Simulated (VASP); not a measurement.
# MoS2 in VASP: notebook, part 2 of 2

VASP 6.6.1. The steps go on from the part before.

### 4 Single point, PBE, non-collinear spin, zero start, spin-orbit coupling

The input, INCAR:

```
SYSTEM = MoS2
ALGO = Normal
DIPOL = 0.5 0.5 0.294
EDIFF = 1E-7
ENCUT = 520
GGA = PE
GGA_COMPAT = .False.
IDIPOL = 3
ISIF = 2
ISMEAR = 0
LASPH = .True.
LCHARG = .True.
LDIPOL = .True.
LMAXMIX = 4
LORBIT = 11
LORBMOM = .True.
LREAL = .False.
LSORBIT = .True.
LVACPOTAV = .True.
LVHAR = .True.
LWAVE = .False.
MAGMOM = 0 0 0 0 0 0 0 0 0
NBANDS = 39
NELM = 150
PREC = Accurate
SIGMA = 0.01
```

The input, KPOINTS:

```
k-points
0
Gamma
  12 12 1
  0 0 0
```

The input, POSCAR:

```
MoS2
1.0
    3.1838772673      0.0000000000      0.0000000000
   -1.5919386337      2.7573185960      0.0000000000
    0.0000000000      0.0000000000     30.5725179208
Mo S
1 2
Direct
    0.3333333333      0.6666666667      0.2943820337
    0.6666666667      0.3333333333      0.3451609902
    0.6666666667      0.3333333333      0.2436030772
```

Potentials or basis: VASP PAW PBE potentials, release 64 (Mo_sv, S).

On the command line:

```bash
cat potpaw_PBE.64/Mo_sv/POTCAR potpaw_PBE.64/S/POTCAR > POTCAR
mpirun -np 1 vasp_ncl > vasp.out
```

OUTCAR:

```text
SYSTEM = MoS2
   EDIFF = 1E-7
   ENCUT = 520
   GGA = PE
   ISIF = 2
   ISMEAR = 0
   LASPH = .True.
   LORBIT = 11
   LREAL = .False.
   LSORBIT = .True.
   NELM = 150
   PREC = Accurate

 ion  position               nearest neighbor table
   1  0.333  0.667  0.294-   2 2.41   3 2.41   2 2.41   3 2.41   2 2.41   3 2.41
   2  0.667  0.333  0.345-   1 2.41   1 2.41   1 2.41
   3  0.667  0.333  0.244-   1 2.41   1 2.41   1 2.41

  LATTYP: Found a hexagonal cell.
 ALAT       =     3.1838772673
 C/A-ratio  =     9.6022915942

  Lattice vectors:

 A1 = (   3.1838772673,   0.0000000000,   0.0000000000)
 A2 = (  -1.5919386337,   2.7573185960,   0.0000000000)
 A3 = (   0.0000000000,   0.0000000000,  30.5725179208)

Analysis of symmetry for initial positions (statically):
=====================================================================
 Subroutine PRICEL returns:
 Original cell was already a primitive cell.

 Routine SETGRP: Setting up the symmetry group for a
 hexagonal supercell.

 Subroutine GETGRP returns: Found 12 space group operations
 (whereof  6 operations were pure point group operations)
 out of a pool of 24 trial point group operations.
[... 1265 lines left out ...]
    -0.0021655    -0.0004816     0.0000000    -0.0004816     0.0000000
 l=   3
     0.0000000     0.0000000     0.0000000     0.0000000     0.0000000     0.0000000     0.0000000
     0.0000000     0.0000000     0.0000000     0.0000000     0.0000000     0.0000000     0.0000000
     0.0000000     0.0000000     0.0000000     0.0000000     0.0000000     0.0000000     0.0000000
     0.0000000     0.0000000     0.0000000     0.0000000     0.0000000     0.0000000     0.0000000
[... 29 lines left out ...]
 l=   2
     0.0000000     0.0000000     0.0000000     0.0000000     0.0000000
     0.0000000     0.0000000     0.0000000     0.0000000     0.0000000
     0.0000000     0.0000000     0.0000000     0.0000000     0.0000000
     0.0000000     0.0000000     0.0000000     0.0000000     0.0000000
     0.0000000     0.0000000     0.0000000     0.0000000     0.0000000
 l=   3
     0.0000000     0.0000000     0.0000000     0.0000000     0.0000000     0.0000000     0.0000000
     0.0000000     0.0000000     0.0000000     0.0000000     0.0000000     0.0000000     0.0000000
     0.0000000     0.0000000     0.0000000     0.0000000     0.0000000     0.0000000     0.0000000
     0.0000000     0.0000000     0.0000000     0.0000000     0.0000000     0.0000000     0.0000000
     0.0000000     0.0000000     0.0000000     0.0000000     0.0000000     0.0000000     0.0000000
     0.0000000     0.0000000     0.0000000     0.0000000     0.0000000     0.0000000     0.0000000
     0.0000000     0.0000000     0.0000000     0.0000000     0.0000000     0.0000000     0.0000000

 total charge

# of ion       s       p       d       tot
------------------------------------------
    1        2.290   6.221   3.941  12.453
    2        1.363   2.342   0.000   3.704
    3        1.363   2.342   0.000   3.704
--------------------------------------------------
tot          5.016  10.905   3.941  19.862

 magnetization (x)

# of ion       s       p       d       tot
------------------------------------------
    1        0.000  -0.000   0.000  -0.000
    2       -0.000   0.000   0.000   0.000
    3        0.000   0.000   0.000   0.000
--------------------------------------------------
tot          0.000   0.000   0.000   0.000

 magnetization (y)

# of ion       s       p       d       tot
------------------------------------------
    1       -0.000   0.000   0.000  -0.000
    2        0.000   0.000   0.000   0.000
    3        0.000   0.000   0.000   0.000
--------------------------------------------------
tot         -0.000   0.000   0.000   0.000

 magnetization (z)

# of ion       s       p       d       tot
------------------------------------------
    1        0.000  -0.000   0.000  -0.000
    2       -0.000  -0.000   0.000  -0.000
    3        0.000  -0.000   0.000  -0.000
--------------------------------------------------
tot          0.000  -0.000   0.000  -0.000
```

OSZICAR:

```text
N       E                     dE             d eps       ncg     rms          rms(c)
DAV:   1     0.225832962194E+03    0.22583E+03   -0.11751E+04  2946   0.999E+02
DAV:   2     0.174370673763E+00   -0.22566E+03   -0.21683E+03  3500   0.243E+02
DAV:   3    -0.229312815358E+02   -0.23106E+02   -0.22901E+02  3213   0.738E+01
[... 19 lines left out ...]
DAV:  23    -0.219492456372E+02   -0.32080E-05   -0.73414E-08  2283   0.789E-04    0.161E-04
DAV:  24    -0.219492471166E+02   -0.14795E-05   -0.20783E-08  2186   0.450E-04    0.448E-04
DAV:  25    -0.219492481333E+02   -0.10166E-05   -0.11501E-08  2081   0.351E-04    0.177E-04
DAV:  26    -0.219492484816E+02   -0.34835E-06   -0.96724E-12  1905   0.250E-04    0.117E-04
DAV:  27    -0.219492486495E+02   -0.16789E-06    0.23375E-09  1704   0.104E-04    0.107E-04
DAV:  28    -0.219492487195E+02   -0.70039E-07    0.28836E-09  1694   0.840E-05
   1 F= -.21949249E+02 E0= -.21949249E+02  d E =-.164786E-14  mag=    -0.0000     0.0000    -0.0000
```

It took 14 min on 1 thread of Intel Xeon 6975P-C (Granite Rapids), shared host; peak memory 1.1 GiB.

Results:

```yaml
Free_energy: -21.9492 eV
Largest_force: 0.188 eV/Å
Net_moment: 0.00 μB per cell
Valence_electrons_inside_the_program's_atomic_spheres: Mo 12.45; S 3.70
Work_function_of_the_upper_face: 5.83 eV
Work_function_of_the_lower_face: 5.83 eV
```

Forces in eV/Å, atoms in the order of the input:
```
Mo   0.000  0.000  0.000
S    0.000  0.000  0.188
S    0.000  0.000 -0.188
```

Moments on the atoms (μB; x, y, z):
```
Mo  0.00 0.00 0.00
S   0.00 0.00 0.00
S   0.00 0.00 0.00
```

### 5 Summary

| task | spin | cell | cutoff (eV) | smearing | gap on the mesh (eV) | largest force (eV/Å) |
| --- | --- | --- | --- | --- | --- | --- |
| single point | off | a = 3.185, b = 3.185, c = 30.573 Å, angles 90.0, 90.0, 120.0°, 3 atoms | 520 | fermi-dirac 0.02 eV | 1.66 | 0.01 |
| relaxation of cell and atoms | off | relaxed from a = 3.468, b = 3.468, c = 18.000 Å, angles 90.0, 90.0, 120.0°, 3 atoms | 600 | fermi-dirac 0.02 eV | 1.66 | - |
| single point | non-collinear, zero start, SOC | a = 3.184, b = 3.184, c = 30.573 Å, angles 90.0, 90.0, 120.0°, 3 atoms | 520 | gaussian 0.01 eV | - | 0.19 |

Alike in all rows: level PBE; potentials or basis VASP PAW PBE potentials, release 64 (Mo_sv, S); k mesh 12 × 12 × 1.

Total energies depend on the potentials used, so only differences within one code and one set of settings carry meaning.

Follow-up:

A setting needs another look in one of the VASP runs behind these results (MoS2, PBE, 12×12×1 mesh; its input isn't in this part, but step 5 uses its results). ISIF = 3 relaxes the whole cell, including the vector across the vacuum. That length has no physical value to relax to, so the relaxed volume means nothing, and if the vacuum shrinks the periodic images begin to interact. Only the in-plane vectors should relax.

The run was repeated with this line in the INCAR, all else as before:

```
LATTICE_CONSTRAINTS = .TRUE. .TRUE. .FALSE.
```

|  | first run | second run |
| --- | --- | --- |
| length of the vector across the vacuum (Å) | 16.955 | 18.000 |
| relaxed length of the first cell vector (Å) | 3.185 | 3.184 |
| relaxed length of the second cell vector (Å) | 3.185 | 3.184 |
| gap on the k mesh (eV) | 1.66 | 1.66 |

The first run's third vector and volume are artefacts of the relaxation. The in-plane vectors agree to 0.002 Å, so those stand.

Both runs used VASP 6.6.1, the later one in a build with local bug fixes that don't change this comparison. The second took 5.3 min on one core of an Intel Xeon 6975P-C, on a shared host.
